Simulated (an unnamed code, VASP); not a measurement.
# K2RbCoF6 in two plane-wave programs, part 2 of 2

Aim: how closely do two programs agree when they are given the same cell, functional and k mesh? The cell is taken from a series of runs on this material, whose earlier steps may have relaxed, scaled, displaced or heated it; both programs get it as it stands.

VASP 6.6.1 and the unnamed code.

So far: The starting structure; VASP: G0W0 gap, PBE, DFT+U.

In doubt: one-shot GW on d or f shells is unsure, so the values of those runs are not to be relied on.

### 3. The unnamed code: G0W0 gap, PBE, DFT+U

Level of this step: the unnamed code beside VASP: G0W0 on Kohn-Sham DFT, plane waves, PBE, DFT+U (unnamed code).

The unnamed code runs on its PAW soft_1 files.

The same cell, functional and mesh now go to the unnamed code, which takes its cutoff from its data sets.

File input.yaml:

```yaml
crystal:
  lattice:
    - [0.0, 4.4773684629, 4.4773684629]
    - [4.4773684629, 0.0, 4.4773684629]
    - [4.4773684629, 4.4773684629, 0.0]
  atoms:
    - { symbol: K, position: [0.75, 0.75, 0.75] }
    - { symbol: K, position: [0.25, 0.25, 0.25] }
    - { symbol: Rb, position: [0.5, 0.5, 0.5] }
    - { symbol: Co, position: [0.0, 0.0, 0.0] }
    - { symbol: F, position: [0.791258, 0.208742, 0.208742] }
    - { symbol: F, position: [0.208742, 0.208742, 0.791258] }
    - { symbol: F, position: [0.208742, 0.791258, 0.791258] }
    - { symbol: F, position: [0.208742, 0.791258, 0.208742] }
    - { symbol: F, position: [0.791258, 0.208742, 0.791258] }
    - { symbol: F, position: [0.791258, 0.791258, 0.208742] }
kpoints:
  mp_grid: { grid: [2, 2, 2] }
hamiltonian:
  xc: pbe
  hubbard:
    projectors: ortho-atomic
    sites: [{ species: Co, l: d, u_eff: 3.0 }]
  pseudopotentials: { kind: paw, paw: { folder: soft_1 } }
scf:
  occupations: { method: fixed }
gw:
  n_empty_bands: 748
  ecut_chi: 150.0
  qp_bands: [v3, c3]
  qp_kpoints: band_edges
  screening: { model: contour_deformation }
```

On the command line:

```console
$ dft run input.yaml --threads 2 --pin off --max-ram 92160MiB --backend cuda --events-out ev --progress --plain --runs-dir out --devices 1 --max-vram 13GiB
```

Numbers of over 12 decimals in the logs are rounded to 6 here.

What it wrote:

```text
GPUs: using 1 of 1 available (devices: 1).
Engine: dft, x86_64-unknown-linux-gnu
Pseudopotentials: kind: paw
Pseudopotential: K, paw, valence charge 9, recommended cutoff 420 eV (normal), soft_1/K.paw
Pseudopotential: Rb, paw, valence charge 9, recommended cutoff 420 eV (normal), soft_1/Rb.paw
Pseudopotential: Co, paw, valence charge 17, recommended cutoff 420 eV (normal), soft_1/Co.paw
Pseudopotential: F, paw, valence charge 7, recommended cutoff 420 eV (normal), soft_1/F.paw
Functional definition: PBE
  parameter kappa = 0.804
  parameter beta = 0.066725
  exchange = pbe_x(kappa = kappa, mu = beta*pi^2/3)
  correlation = pbe_c(beta = beta)
device memory: the entry about to start is reckoned to put 2.6 GiB on a device that reports 37.4 GiB free (of which the cap on the GPU budget leaves the run 13.0 GiB)
GPU FFT provider: cuFFT
GPU libraries: cuBLAS 13.8.2, cuFFT 12.4.0, cuSOLVER 12.3.4
Crystal: 10 atoms, lattice volume = 179.514 Å³
Basis set: ecut = 420 eV, 3479 PW (Γ)
Bands: 53, of which v1, the nominal top of the filled ones, is band 43 counted from 1 (42 counted from 0)
Symmetry: 48 space group operations
Space group: Fm-3m (ITA 225), of the structure as read, at distance tolerance 5.6e-5 Å
k-points: 3 of 8
Non-local potential: K, projectors of the file, l = 0: 3, l = 1: 2, l = 2: 2
Non-local potential: Rb, projectors of the file, l = 0: 3, l = 1: 2, l = 2: 2
Non-local potential: Co, projectors of the file, l = 0: 3, l = 1: 2, l = 2: 3, l = 3: 1
Non-local potential: F, projectors of the file, l = 0: 2, l = 1: 2, l = 2: 1
PAW form: soft (Blöchl's): semilocal exchange-correlation on the pseudo side does not see the compensation charge
PAW one-centre angular grid: K, 110 points (default); XC on 64 Gauss nodes
PAW one-centre angular grid: Rb, 110 points (default); XC on 64 Gauss nodes
PAW one-centre angular grid: Co, 590 points (default); XC on 64 Gauss nodes
PAW one-centre angular grid: F, 110 points (default); XC on 64 Gauss nodes
Initial density: superposition of atomic densities (chi_scale 0.1, normalization cell, long waves of neutral atoms under a Hubbard term (reshape's long-wave potential 0.03 eV rms, cloud 2.77 Å wide))
Initial wavefunctions: pseudopotential atomic-orbital guess
GPU buffer pool allocated for 91125 grid points (all kernels)
GPU transforms: local potential and band sums: pruned to the plane-wave sphere, on 45×45×45
Functional: x = pbe(κ = 0.804, μ = 0.219515), c = pbe(β = 0.066725)
SCF iter   1: F=—  HF=-16348.033188 eV  |F-HF|=—  |Δ(HF+E_count)|=         —  Δρ=3.33e-1  dr2=1.60e2  ethr=3.10e-3  ⟨swp⟩=4.0  Hψ=523  notcnv=0  defer=22
preconditioner: auto → Resta (q_TF=auto, 2.413 Å⁻¹)  ε∞=4.1  [insulator: Δε(μ)=0.000 eV  Ē_g=13.356 eV  n_scr=50 (ndim 8)  ℏωp=23.5 eV  f_vac=0.029  ε∞_Penn≈4.1]
SCF iter   2: F=—  HF=-16374.007510 eV  |F-HF|=—  |Δ(HF+E_count)|=    2.60e1  Δρ=5.81e-1  dr2=5.90e2  ethr=3.10e-3  ⟨swp⟩=5.0  Hψ=557  notcnv=0  defer=16  recentre
SCF iter   3: F=—  HF=-16325.756195 eV  |F-HF|=—  |Δ(HF+E_count)|=    4.83e1  Δρ=7.46e-2  dr2=8.87e0  ethr=3.10e-3  ⟨swp⟩=3.0  Hψ=460  notcnv=0  defer=21
SCF iter   4: F=—  HF=-16325.036121 eV  |F-HF|=—  |Δ(HF+E_count)|=   7.20e-1  Δρ=3.24e-2  dr2=1.41e0  ethr=3.10e-3  ⟨swp⟩=2.7  Hψ=276  notcnv=0  defer=24
SCF iter   5: F=—  HF=-16325.658769 eV  |F-HF|=—  |Δ(HF+E_count)|=   6.23e-1  Δρ=2.51e-2  dr2=9.57e-1  ethr=1.64e-3  ⟨swp⟩=2.0  Hψ=306  notcnv=0  defer=24
SCF iter   6: F=—  HF=-16325.560078 eV  |F-HF|=—  |Δ(HF+E_count)|=   9.87e-2  Δρ=1.00e-2  dr2=2.12e-1  ethr=1.11e-3  ⟨swp⟩=2.0  Hψ=158  notcnv=0  defer=24
SCF iter   7: F=—  HF=-16325.548097 eV  |F-HF|=—  |Δ(HF+E_count)|=   1.20e-2  Δρ=5.04e-3  dr2=5.50e-2  ethr=2.46e-4  ⟨swp⟩=2.0  Hψ=189  notcnv=0  defer=24
SCF iter   8: F=—  HF=-16325.540577 eV  |F-HF|=—  |Δ(HF+E_count)|=   7.52e-3  Δρ=1.84e-3  dr2=9.33e-3  ethr=6.39e-5  ⟨swp⟩=2.3  Hψ=160  notcnv=0  defer=24
SCF iter   9: F=—  HF=-16325.538923 eV  |F-HF|=—  |Δ(HF+E_count)|=   1.65e-3  Δρ=9.97e-4  dr2=7.06e-4  ethr=1.09e-5  ⟨swp⟩=2.7  Hψ=279  notcnv=0  defer=24
SCF iter  10: F=—  HF=-16325.539043 eV  |F-HF|=—  |Δ(HF+E_count)|=   1.19e-4  Δρ=3.64e-4  dr2=1.88e-4  ethr=8.21e-7  ⟨swp⟩=2.0  Hψ=198  notcnv=0  defer=24
SCF iter  11: F=—  HF=-16325.539031 eV  |F-HF|=—  |Δ(HF+E_count)|=   1.22e-5  Δρ=5.61e-5  dr2=5.05e-6  ethr=2.19e-7  ⟨swp⟩=2.0  Hψ=212  notcnv=0  defer=17
SCF iter  12: F=—  HF=-16325.539032 eV  |F-HF|=—  |Δ(HF+E_count)|=   1.05e-6  Δρ=1.34e-5  dr2=2.42e-7  ethr=5.88e-9  ⟨swp⟩=2.0  Hψ=206  notcnv=0  defer=16
SCF iter  13: F=-16325.539032 eV  HF=-16325.539032 eV  |F-HF|=4.42e-8  |Δ(HF+E_count)|=   6.96e-8  Δρ=6.77e-6  dr2=6.17e-8  ethr=1.16e-10  ⟨swp⟩=11.7  Hψ=740  notcnv=0
SCF 1 converged in 13 iterations: F = -16325.539032 eV  dr2 = 6.17e-8
  greatest PAW one-centre occupation: 1.000 electrons in one spin orbital (limit 2), on the Co atom at site 3 (counted from 0), in its partial waves of l = 0
device memory: the entry about to start is reckoned to put 3.2 GiB on a device that reports 37.4 GiB free (of which the cap on the GPU budget leaves the run 13.0 GiB)
NSCF: frozen V_eff on 3 k-points
the band table was solved once the SCF had ended and its energy, with any forces and stress, was formed, with the checks that follow a solve (451 applications of the Hamiltonian). They found nothing against the state; the energy, forces and stress were not computed again (output.eigenvalues in the input reference)
device memory: the entry about to start is reckoned to put 4.3 GiB on a device that reports 37.4 GiB free (of which the cap on the GPU budget leaves the run 13.0 GiB)
NSCF: frozen V_eff on 3 k-points
G₀W₀ screening: q 1/3
[... further progress lines ...]
device memory: the entry about to start is reckoned to put 1.1 GiB on a device that reports 39.9 GiB free (of which the cap on the GPU budget leaves the run 13.0 GiB)
NSCF: frozen V_eff on 1 k-points
device memory: the entry about to start is reckoned to put 1.1 GiB on a device that reports 39.9 GiB free (of which the cap on the GPU budget leaves the run 13.0 GiB)
NSCF: frozen V_eff on 1 k-points
SCF converged after 13 iterations
Free energy (F): -16325.539032 eV
Harris-Foulkes:  -16325.539032 eV  (|F-HF|=4.42e-8)
Internal energy: -16325.539032 eV  (E = F + TS)
E sigma→0 (E₀):  -16325.539032 eV
Fermi energy:    2.495258 eV
--- Per-component energies (eV) ---
  E_band       = -999.522203
  E_kinetic    = 2163.761584
  E_local      = -11184.519974  (includes V_loc(G=0)·N_el)
  E_nonlocal   = 1166.361831
  E_hartree    = 4556.673241
  E_xc         = -950.246239
  E_vxc        = -1172.369309  (∫ρ·V_xc dr)
  E_hubbard    = 1.256238  (on-site DFT+U / exact-exchange correction)
  E_vhub       = -8.209573  (the Hubbard potential's part of the band-sum identity)
  E_paw        = -6981.096116  (= ΣΔE_a)
  E_vpaw       = -1077.903519  (= ΣTr[D̂ρ^β])
  E_aug_tail   = 0.004107  (compensation charges beyond the density's cutoff)
  E_ewald      = -5097.733704
  E_smearing   = -0.000000  (= −TS)
  E_closure    = 0.000000  (closes the sum)
  Σ components = -16325.539032   (vs F -16325.539032, Δ=0.00e0)
--- Band table (eV) ---
  k-point 0: bands = [... 39 lower, 1.3562, 2.3743, 2.3743, 2.3743, 5.6708, 5.6708, 7.5043, 10.4845, ... 6 higher]
  k-point 1: bands = [... 39 lower, 1.2908, 2.4135, 2.4467, 2.4467, 5.8166, 5.8166, 9.3070, 9.5177, ... 6 higher]
  k-point 2: bands = [... 39 lower, 1.3481, 2.3214, 2.4953, 2.4953, 5.6110, 5.6783, 9.5810, 10.1131, ... 6 higher]
Occupation matrices written to <dir>
--- G₀W₀: contour deformation, 6 samples at zero and on the imaginary axis and 2 off it, 8 q-points, 748 empty bands' worth ---
  eigenvalues of the whole cell's RPA ε∞ on this k-mesh (on a slab, of 1 + 4πα/V) = 2.1472, 2.1472, 2.1472; static W/v taken at q = 0 is 0.465726
  bands read: the sum over 791 bands ends inside a degenerate multiplet in 2 slots, whose members it reads at an even weight; the widest, k=0: bands 791 to 793 (counted from 1) at 1/3 each
  gw.qp_kpoints: band_edges: 3 of 3 stored k-points solved, in 1 pass; an edge of the gap read off the rows below is read off those points alone
    ik  band        ε_KS         Σx   Σc(E_QP)       V_xc       Z   E_QP_lin       E_QP  E_QP is
     0    41      2.3743   -40.3169     7.3323   -32.3196  0.7238     1.7005     1.7094  root
     0    42      2.3743   -40.3169     7.3323   -32.3196  0.7238     1.7005     1.7094  root
     0    43      2.3743   -40.3169     7.3323   -32.3196  0.7238     1.7005     1.7094  root
     0    44      5.6708   -23.5754    -6.3412   -32.0678  0.7285     7.9096     7.8220  root
     0    45      5.6708   -23.5754    -6.3412   -32.0678  0.7285     7.9096     7.8220  root
     0    46      7.5043    -4.6404    -3.1281    -8.6847  0.8747     8.4275     8.4205  root
     1    41      2.4135   -40.3741     7.3254   -32.3800  0.7243     1.7359     1.7448  root
     1    42      2.4467   -40.4713     7.3384   -32.4486  0.7246     1.7532     1.7625  root
     1    43      2.4467   -40.4713     7.3384   -32.4486  0.7246     1.7532     1.7625  root
     1    44      5.8166   -24.0143    -6.2640   -32.4281  0.7258     8.0564     7.9665  root
     1    45      5.8166   -24.0143    -6.2640   -32.4281  0.7258     8.0564     7.9665  root
     1    46      9.3070    -6.0658    -3.0457   -10.2015  0.8606    10.4094    10.3970  root
     2    41      2.3214   -40.2023     7.3297   -32.2391  0.7229     1.6799     1.6880  root
     2    42      2.4953   -40.5590     7.3383   -32.5247  0.7252     1.7898     1.7993  root
     2    43      2.4953   -40.5590     7.3383   -32.5247  0.7252     1.7898     1.7993  root
     2    44      5.6110   -23.1557    -6.3274   -31.6095  0.7314     7.8212     7.7374  root
     2    45      5.6783   -23.6501    -6.3508   -32.1565  0.7279     7.9221     7.8338  root
     2    46      9.5810    -5.9739    -3.0197   -10.1785  0.8618    10.7800    10.7659  root
```

Run time: 9.5 s. Hardware: 1 × NVIDIA H100 80GB HBM3 (shared by up to 6 runs) with 2 threads of AMD EPYC 7R13 (Zen 3), shared host; peak memory 1.6 GiB.

The column dr2 measures how far the density is from self-consistency, as an energy; F and HF (Harris–Foulkes) agree once it is small.

### 4. Differences

Known differences besides the potentials themselves: U acts on the PAW sphere in VASP and on atomic orbitals in the unnamed code, so only states and trends compare; fixed occupations in the unnamed code, narrow Gaussian smearing in VASP; the cutoff is 420 eV in the unnamed code and 520 eV in VASP; the unnamed code integrates over frequency by contour deformation, VASP on a grid of NOMEGA points; the unnamed code's G0W0 levels solve the quasiparticle equation, VASP's are linearised. Total energies have different zeros and are not compared.

The two programs side by side:

| quantity | unnamed code | VASP | difference |
| --- | --- | --- | --- |
| G0W0 gap on the mesh (eV) | 5.94 | 6.29 | -0.36 |
| Kohn-Sham gap under it (eV) | 3.12 | 3.11 | +0.01 |

### 5. What came out

* difference in G0W0 gap on the mesh (G0W0 gap, PBE, DFT+U): -0.36 eV

The difference in G0W0 gap on the mesh is -0.36 eV (G0W0 gap, PBE, DFT+U). Part of the difference in the G0W0 gap can come from VASP's linearised levels. How closely two codes agree says nothing of how well the functional describes the real material.

### A fault in the set-up: too few frequencies

The main run discussed here is shown in an earlier part, not in this one.

The frequency grid of VASP's G0W0 run drew no warning, which doesn't mean that it is fine enough. NOMEGA = 64 has to cover frequencies up to 263 eV, and near 10 eV its points are 1.27 eV apart. A coarse grid also brings a wide broadening, because the default CSHIFT goes as OMEGAMAX/NOMEGA, and that shifts the quasiparticle levels.

The cure is more frequencies, with the end of the grid's dense part (OMEGAMAX) set by hand. CSHIFT is fixed as well, or the broadening would change with every grid. After a fresh ground state and empty bands, the GW step runs with these changes:

```diff
-NBANDS = 791
+NBANDS = 792
-NOMEGA = 64
+NOMEGA = 3072
+MAXMEM = 1400
+OMEGAMAX = 30
+CSHIFT = 0.2
```

MAXMEM only caps each rank's memory. NBANDS is rounded up to a multiple of the ranks. Started by `mpirun -np 24 vasp_std`, it gives these band edges in OUTCAR:

```text
 k-point   3 :       0.5000    0.5000    0.0000
  band No.  KS-energies  QP-energies   sigma(KS)   V_xc(KS)     V^pw_x(r,r')   Z            occupation Imag(sigma)
    ...
     43       0.1804      -0.6007     -29.7859     -28.6963     -36.9139       0.7168       2.0000       0.0596
     44       3.2892       5.4126     -23.7308     -26.6493     -18.1768       0.7276       0.0000      -0.0649
```

All runs of the test:

| run | NOMEGA | OMEGAMAX (eV) | CSHIFT (eV) | spacing near 10 eV (eV) | gap (eV) |
| --- | --- | --- | --- | --- | --- |
| first run | 64 | default | default | 1.27 | 6.294 |
| the same again | 64 | default | default | 1.27 | 6.294 |
| test | 768 | 30 | 0.4 | 0.07 | 6.022 |
| test | 768 | 30 | 0.2 | 0.07 | 6.046 |
| test | 1536 | 30 | 0.2 | 0.04 | 6.016 |
| rerun | 3072 | 30 | 0.2 | 0.02 | 6.013 |

Doubling the grid from 1536 to 3072 points moves the gap by 3 meV. Halving the broadening from 0.4 to 0.2 eV moves it by 24 meV. That leaves about 0.03 eV of doubt from the frequency integration. The first run was on 1 × NVIDIA H100 80GB HBM3 (shared with other runs) with 1 MPI rank × 4 threads of AMD EPYC 7R13 (Zen 3), shared host. The new runs used another build of VASP 6.6.1, on 24 MPI ranks of AMD EPYC (Zen 3) in a virtual machine, shared host.

The quasiparticle gap on this mesh is 6.01 eV, not 6.29 eV: the first grid put it 0.28 eV (5 %) too high. The GW correction to the starting gap is +2.90 eV in place of +3.18 eV. Anything else that rests on VASP's first quasiparticle levels still carries the first grid's error. The reruns keep the bands, response cutoff and k mesh of the first, so they say nothing about convergence in those.

Beside the unnamed code, whose run is unchanged:

| quantity (eV) | unnamed code | VASP, first | VASP, rerun | difference, first | difference, rerun |
| --- | --- | --- | --- | --- | --- |
| G0W0 gap | 5.94 | 6.29 | 6.01 | -0.36 | -0.08 |

The two programs' G0W0 gaps were 0.36 eV apart, and now are 0.08 eV apart. Most of the first difference came from VASP's frequency grid.

[Lines on the potential files, build, host, timing and source positions are cut from VASP's logs without a mark.]

[Logs are printed without paths, hosts, clocks, repeated set-up lines and the standing remarks that a program may print on its own settings, such as how far it seeks lower states.]

[Hosts, paths, dates, database ids (printed as entryN), source tags and the programs' standing remarks are cut or masked in the printed files.]
